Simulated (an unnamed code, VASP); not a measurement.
# CO2: VASP beside the unnamed code, part 2 of 2

Wanted: the spread between two codes on one cell, functional and k mesh. The cell is taken from a series of runs on this material, whose earlier steps may have relaxed, scaled, displaced or heated it; both programs get it as it stands.

VASP 6.6.1 and the unnamed code.

So far: The starting structure; VASP: G0W0 gap, PBE0.

## (3) the unnamed code: G0W0 gap, PBE0

Level of this step: the unnamed code beside VASP: G0W0 on Kohn-Sham DFT, plane waves, PBE0 (unnamed code).

The unnamed code runs on its PAW soft_1 files.

The same cell, functional and mesh now go to the unnamed code, which takes its cutoff from its data sets.

File input.yaml:

```yaml
crystal:
  lattice:
    - [5.49707328, 0.0, 0.0]
    - [0.0, 5.49707328, 0.0]
    - [0.0, 0.0, 5.49707328]
  atoms:
    - { symbol: C, position: [0.0, 0.0, 0.0] }
    - { symbol: C, position: [0.5, 0.0, 0.5] }
    - { symbol: C, position: [0.5, 0.5, 0.0] }
    - { symbol: C, position: [0.0, 0.5, 0.5] }
    - { symbol: O, position: [0.12253698, 0.12253698, 0.12253698] }
    - { symbol: O, position: [0.37746302, 0.87746302, 0.62253698] }
    - { symbol: O, position: [0.62253698, 0.37746302, 0.87746302] }
    - { symbol: O, position: [0.87746302, 0.62253698, 0.37746302] }
    - { symbol: O, position: [0.87746302, 0.87746302, 0.87746302] }
    - { symbol: O, position: [0.62253698, 0.12253698, 0.37746302] }
    - { symbol: O, position: [0.37746302, 0.62253698, 0.12253698] }
    - { symbol: O, position: [0.12253698, 0.37746302, 0.62253698] }
kpoints:
  mp_grid: { grid: [2, 2, 2] }
hamiltonian:
  xc: pbe0
  pseudopotentials: { kind: paw, paw: { folder: soft_1 } }
scf:
  occupations: { method: fixed }
gw:
  n_empty_bands: 377
  ecut_chi: 100
  qp_bands: [v4, c4]
  qp_kpoints: band_edges
  screening: { model: contour_deformation }
```

The run is started by

```console
$ dft run input.yaml --threads 4 --pin off --max-ram 138240MiB --backend cuda --events-out ev --progress --plain --runs-dir out --devices 1 --max-vram 26GiB
```

Numbers of over 12 decimals in the logs are rounded to 6 here.

The program printed:

```text
GPUs: using 1 of 1 available (devices: 1).
Engine: dft, x86_64-unknown-linux-gnu
Pseudopotentials: kind: paw
Pseudopotential: C, paw, valence charge 4, recommended cutoff 420 eV (normal), soft_1/C.paw
Pseudopotential: O, paw, valence charge 6, recommended cutoff 420 eV (normal), soft_1/O.paw
Functional definition: PBE0
  parameter a = 0.25
  parameter kappa = 0.804
  parameter beta = 0.066725
  exchange = (1 - a)*pbe_x(kappa = kappa, mu = beta*pi^2/3) + a*exact_x
  correlation = pbe_c(beta = beta)
davidson cushion auto → on  (no smearing: the cushion is to keep the highest requested band from converging to the state above it; pin scf.eigensolver.cushion to override)
device memory: the entry about to start is reckoned to put 3.1 GiB on a device that reports 35.7 GiB free (of which the cap on the GPU budget leaves the run 26.0 GiB)
GPU FFT provider: cuFFT
GPU libraries: cuBLAS 13.8.2, cuFFT 12.4.0, cuSOLVER 12.3.4
Crystal: 12 atoms, lattice volume = 166.110 Å³
Basis set: ecut = 420 eV, 3239 PW (Γ)
Bands: 44, of which v1, the nominal top of the filled ones, is band 32 counted from 1 (31 counted from 0)
Symmetry: 24 space group operations
Space group: Pa-3 (ITA 205), of the structure as read, at distance tolerance 5.5e-5 Å
k-points: 4 of 8
Non-local potential: C, projectors of the file, l = 0: 2, l = 1: 2, l = 2: 1
Non-local potential: O, projectors of the file, l = 0: 2, l = 1: 2, l = 2: 1
PAW form: soft (Blöchl's): semilocal exchange-correlation on the pseudo side does not see the compensation charge
PAW frozen core: C, regenerated for the run's functional, and the local potential with it (the file was generated under x = pbe(κ = 0.804, μ = 0.219515), c = pbe(β = 0.066725))
PAW frozen core: O, regenerated for the run's functional, and the local potential with it (the file was generated under x = pbe(κ = 0.804, μ = 0.219515), c = pbe(β = 0.066725))
PAW one-centre angular grid: C, 110 points (default); XC on 64 Gauss nodes
PAW one-centre angular grid: O, 110 points (default); XC on 64 Gauss nodes
Initial density: superposition of atomic densities (chi_scale 0.1, normalization cell, long waves kept (reshape's long-wave potential 0.02 eV rms))
Initial wavefunctions: pseudopotential atomic-orbital guess
GPU buffer pool allocated for 64000 grid points (all kernels)
GPU transforms: local potential and band sums: pruned to the plane-wave sphere, on 40×40×40
Functional: x = pbe(κ = 0.804, μ = 0.219515), c = pbe(β = 0.066725), warm-up for x = 0.75 pbe(κ = 0.804, μ = 0.219515) + 0.25 exact, c = pbe(β = 0.066725)
SCF iter   1: F=—  HF=-5542.947855 eV  |F-HF|=—  |Δ(HF+E_count)|=         —  Δρ=9.98e-2  dr2=1.20e1  ethr=1.00e-1  ⟨swp⟩=4.0  Hψ=596  notcnv=0
preconditioner: auto → none  [insulator: Δε(μ)=7.890 eV  Ē_g=16.629 eV  n_scr=32 (ndim 8)  ℏωp=23.0 eV  f_vac=0.064]
SCF iter   2: F=—  HF=-5539.969135 eV  |F-HF|=—  |Δ(HF+E_count)|=    2.98e0  Δρ=4.99e-2  dr2=2.04e0  ethr=1.87e-2  ⟨swp⟩=3.2  Hψ=492  notcnv=0
SCF iter   3: F=—  HF=-5539.564470 eV  |F-HF|=—  |Δ(HF+E_count)|=   4.05e-1  Δρ=1.99e-2  dr2=3.90e-1  ethr=3.19e-3  ⟨swp⟩=3.0  Hψ=430  notcnv=0
SCF iter   4: F=—  HF=-5539.537849 eV  |F-HF|=—  |Δ(HF+E_count)|=   2.66e-2  Δρ=8.84e-3  dr2=7.24e-2  ethr=6.10e-4  ⟨swp⟩=2.0  Hψ=388  notcnv=0
iter 5 solved again at ethr=6.36e-6 eV; its pass at ethr=1.13e-4 eV (dr2=4.07e-3 eV) is discarded
SCF iter   5: F=-5539.530728 eV  HF=-5539.532698 eV  |F-HF|=1.97e-3  |Δ(HF+E_count)|=   5.15e-3  Δρ=1.81e-3  dr2=3.96e-3  ethr=6.36e-6  ⟨swp⟩=3.5  Hψ=819  notcnv=0
SCF 1 stopped early in 5 iterations: F = -5539.530728 eV  dr2 = 3.96e-3
  greatest PAW one-centre occupation: 0.883 electrons in one spin orbital (limit 2), on the O atom at site 11 (counted from 0), in its partial waves of l = 0
device memory: the entry about to start is reckoned to put 3.7 GiB on a device that reports 35.7 GiB free (of which the cap on the GPU budget leaves the run 26.0 GiB)
GPU FFT provider: cuFFT
GPU libraries: cuBLAS 13.8.2, cuFFT 12.4.0, cuSOLVER 12.3.4
Initial density: handed on by an earlier stage of this run
Initial wavefunctions: those handed on with the density
GPU buffer pool allocated for 64000 grid points (all kernels)
GPU transforms: local potential and band sums: pruned to the plane-wave sphere, on 40×40×40
Functional: x = 0.75 pbe(κ = 0.804, μ = 0.219515) + 0.25 exact, c = pbe(β = 0.066725)
[...]
SCF 2 stopped early in 5 iterations: F = -5537.899586 eV  dr2 = 3.08e-5
  greatest PAW one-centre occupation: 0.885 electrons in one spin orbital (limit 2), on the O atom at site 11 (counted from 0), in its partial waves of l = 0
hybrid outer 1: dexx = +3.717e-2 eV, tail = 1.45e-4 eV
GPU FFT provider: cuFFT
GPU libraries: cuBLAS 13.8.2, cuFFT 12.4.0, cuSOLVER 12.3.4
GPU buffer pool allocated for 64000 grid points (all kernels)
GPU transforms: local potential and band sums: pruned to the plane-wave sphere, on 40×40×40
[...]
SCF 3 converged in 5 iterations: F = -5537.900090 eV  dr2 = 7.19e-8
  greatest PAW one-centre occupation: 0.885 electrons in one spin orbital (limit 2), on the O atom at site 7 (counted from 0), in its partial waves of l = 0
hybrid outer 2: dexx = +1.579e-6 eV, tail = 1.95e-7 eV, Δε = 1.32e-3 eV (about 7.13e-5 eV left of the loop's levels)
device memory: the entry about to start is reckoned to put 2.5 GiB on a device that reports 35.7 GiB free (of which the cap on the GPU budget leaves the run 26.0 GiB)
NSCF: frozen V_eff on 4 k-points
Exchange-term sweep: 0 of 4 (spin, k) points
Exchange-term sweep: 1 of 4 (spin, k) points
Exchange-term sweep: 2 of 4 (spin, k) points
Exchange-term sweep: 3 of 4 (spin, k) points
Exchange-term sweep: 4 of 4 (spin, k) points
G₀W₀ screening: q 1/4
[... further progress lines ...]
hybrid SCF converged: 2 outer / 10 inner (+5 warm-up), last move |dexx| = 1.58e-6 eV, tail = 1.95e-7 eV
Stability not checked: this state was not tested for a lower state beside it, because the functional holds exact exchange (a hybrid, or Hartree-Fock), whose exchange loop this test does not read (fock_operator; see scf.lower_state_search)
Free energy (F): -5537.900090 eV
Frozen-core exchange: fock
Harris-Foulkes:  -5537.900091 eV  (|F-HF|=6.12e-8)
Internal energy: -5537.900090 eV  (E = F + TS)
E sigma→0 (E₀):  -5537.900090 eV
Fermi energy:    -3.299322 eV
--- Per-component energies (eV) ---
  E_band       = -716.503133
  E_kinetic    = 1685.410198
  E_local      = -4588.526495  (includes V_loc(G=0)·N_el)
  E_nonlocal   = 508.939625
  E_hartree    = 1572.852745
  E_xc         = -575.301674
  E_vxc        = -725.753395  (∫ρ·V_xc dr)
  E_exx        = -214.651974  (= α·E_x^exact, valence–valence)
  E_paw        = -1656.681438  (= ΣΔE_a)
  E_vpaw       = -312.993100  (= ΣTr[D̂ρ^β])
  E_aug_tail   = 0.006107  (compensation charges beyond the density's cutoff)
  E_ewald      = -2269.675893
  E_core_change = -0.271292  (= ΣΔE_core)
  E_smearing   = -0.000000  (= −TS)
  E_closure    = 0.000000  (closes the sum)
  Σ components = -5537.900090   (vs F -5537.900090, Δ=0.00e0)
--- Band table (eV) ---
  k-point 0: bands = [... 28 lower, -3.5424, -3.5424, -3.2993, -3.2993, 6.1095, 7.4665, 7.4665, 7.4665, ... 4 higher]
  k-point 1: bands = [... 28 lower, -3.6685, -3.6685, -3.3888, -3.3888, 7.3843, 7.3843, 7.6342, 7.6342, ... 4 higher]
  k-point 2: bands = [... 28 lower, -3.6355, -3.6355, -3.6355, -3.6355, 7.3748, 7.3748, 7.3748, 7.3748, ... 4 higher]
  k-point 3: bands = [... 28 lower, -3.6863, -3.6863, -3.6863, -3.6863, 7.3833, 7.3833, 7.3833, 7.3833, ... 4 higher]
  guard bands above this table: 4 of the run's 44 bands. The solve was not asked for them (output.publish_guard_bands: true or output.eigenvalues: true publishes all)
--- G₀W₀: contour deformation, 5 samples at zero and on the imaginary axis and 0 off it, 8 q-points, 377 empty bands' worth ---
  eigenvalues of the whole cell's RPA ε∞ on this k-mesh (on a slab, of 1 + 4πα/V) = 1.7872, 1.7872, 1.7872; static W/v taken at q = 0 is 0.559540
  bands read: the sum over 409 bands ends inside a degenerate multiplet in 4 slots, whose members it reads at an even weight; the widest, k=2: bands 409 to 412 (counted from 1) at 1/4 each
  gw.qp_kpoints: band_edges: 4 of 4 stored k-points solved, in 1 pass; an edge of the gap read off the rows below is read off those points alone
    ik  band        ε_KS         Σx   Σc(E_QP)       V_xc       Z   E_QP_lin       E_QP  E_QP is
     0    29     -3.5424   -25.8957     2.8789   -22.0310  0.8528    -4.5327    -4.5283  root
     0    30     -3.5424   -25.8957     2.8789   -22.0310  0.8528    -4.5327    -4.5283  root
     0    31     -3.2993   -26.2274     2.8688   -22.4172  0.8527    -4.2446    -4.2407  root
     0    32     -3.2993   -26.2274     2.8688   -22.4172  0.8527    -4.2446    -4.2407  root
     0    33      6.1095    -6.0422    -2.9150    -9.8668  0.9036     7.0217     7.0191  root
     0    34      7.4665   -10.4767    -2.7853   -15.5159  0.8749     9.7386     9.7203  root
     0    35      7.4665   -10.4767    -2.7853   -15.5159  0.8749     9.7386     9.7203  root
     0    36      7.4665   -10.4767    -2.7853   -15.5159  0.8749     9.7386     9.7203  root
     1    29     -3.6685   -25.7602     2.8912   -21.8633  0.8528    -4.6790    -4.6743  root
     1    30     -3.6685   -25.7602     2.8912   -21.8633  0.8528    -4.6790    -4.6743  root
     1    31     -3.3888   -26.1317     2.8761   -22.3009  0.8526    -4.3475    -4.3434  root
     1    32     -3.3888   -26.1317     2.8761   -22.3009  0.8526    -4.3475    -4.3434  root
     1    33      7.3843    -9.7610    -2.8438   -14.7279  0.8784     9.5234     9.5074  root
     1    34      7.3843    -9.7610    -2.8438   -14.7279  0.8784     9.5234     9.5074  root
     1    35      7.6342    -8.3908    -2.9925   -13.1662  0.8849     9.4286     9.4171  root
     1    36      7.6342    -8.3908    -2.9925   -13.1662  0.8849     9.4286     9.4171  root
     2    29     -3.6355   -25.8042     2.8917   -21.9140  0.8527    -4.6386    -4.6340  root
     2    30     -3.6355   -25.8042     2.8917   -21.9140  0.8527    -4.6386    -4.6340  root
     2    31     -3.6355   -25.8042     2.8917   -21.9140  0.8527    -4.6386    -4.6340  root
     2    32     -3.6355   -25.8042     2.8917   -21.9140  0.8527    -4.6386    -4.6340  root
     2    33      7.3748    -9.5893    -2.8440   -14.5033  0.8795     9.4599     9.4447  root
     2    34      7.3748    -9.5893    -2.8440   -14.5033  0.8795     9.4599     9.4447  root
     2    35      7.3748    -9.5893    -2.8440   -14.5033  0.8795     9.4599     9.4447  root
     2    36      7.3748    -9.5893    -2.8440   -14.5033  0.8795     9.4599     9.4447  root
     3    29     -3.6863   -25.6480     2.8793   -21.7540  0.8532    -4.7057    -4.7010  root
     3    30     -3.6863   -25.6480     2.8793   -21.7540  0.8532    -4.7057    -4.7010  root
     3    31     -3.6863   -25.6480     2.8793   -21.7540  0.8532    -4.7057    -4.7010  root
     3    32     -3.6863   -25.6480     2.8793   -21.7540  0.8532    -4.7057    -4.7010  root
     3    33      7.3833   -10.3637    -2.7752   -15.3736  0.8755     9.6357     9.6180  root
     3    34      7.3833   -10.3637    -2.7752   -15.3736  0.8755     9.6357     9.6180  root
     3    35      7.3833   -10.3637    -2.7752   -15.3736  0.8755     9.6357     9.6180  root
     3    36      7.3833   -10.3637    -2.7752   -15.3736  0.8755     9.6357     9.6180  root
```

Elapsed: 28 s, on 1 × NVIDIA H100 80GB HBM3 (shared by up to 3 runs) with 4 threads of AMD EPYC 7R13 (Zen 3), shared host; peak memory 1.4 GiB.

In the SCF lines HF is the Harris–Foulkes energy and dr2 the Hartree energy of the density residual, in eV; the loop may stop once dr2 is under the threshold and the program's other checks hold. Hψ counts applications of the Hamiltonian.

## (4) Side by side

Known differences besides the potentials themselves: exact exchange at q = 0 is treated differently, which shows on coarse meshes; VASP keeps PBE cores, the unnamed code makes them for the functional; fixed occupations in the unnamed code, narrow Gaussian smearing in VASP; the cutoff is 420 eV in the unnamed code and 440 eV in VASP; the unnamed code integrates over frequency by contour deformation, VASP on a grid of NOMEGA points; the unnamed code's G0W0 levels solve the quasiparticle equation, VASP's are linearised. Total energies have different zeros and are not compared.

Compared:

```tsv
quantity	unnamed code	VASP	difference
G0W0 gap on the mesh (eV)	11.26	11.24	+0.02
Kohn-Sham gap under it (eV)	9.41	9.42	-0.01
```

## (5) Summary of results

```yaml
difference_in_g0w0_gap_on_the_mesh_g0w0_gap_pbe0: 0.016 eV
```

What this shows: The difference in G0W0 gap on the mesh is 0.016 eV (G0W0 gap, PBE0). How closely two codes agree says nothing of how well the functional describes the real material.

[Lines on the potential files, build, host, timing and source positions are cut from VASP's logs without a mark.]

[Logs are printed without paths, hosts, clocks, repeated set-up lines and the standing remarks that a program may print on its own settings, such as how far it seeks lower states.]

[Hosts, paths, dates, database ids (printed as entryN), source tags and the programs' standing remarks are cut or masked in the printed files.]
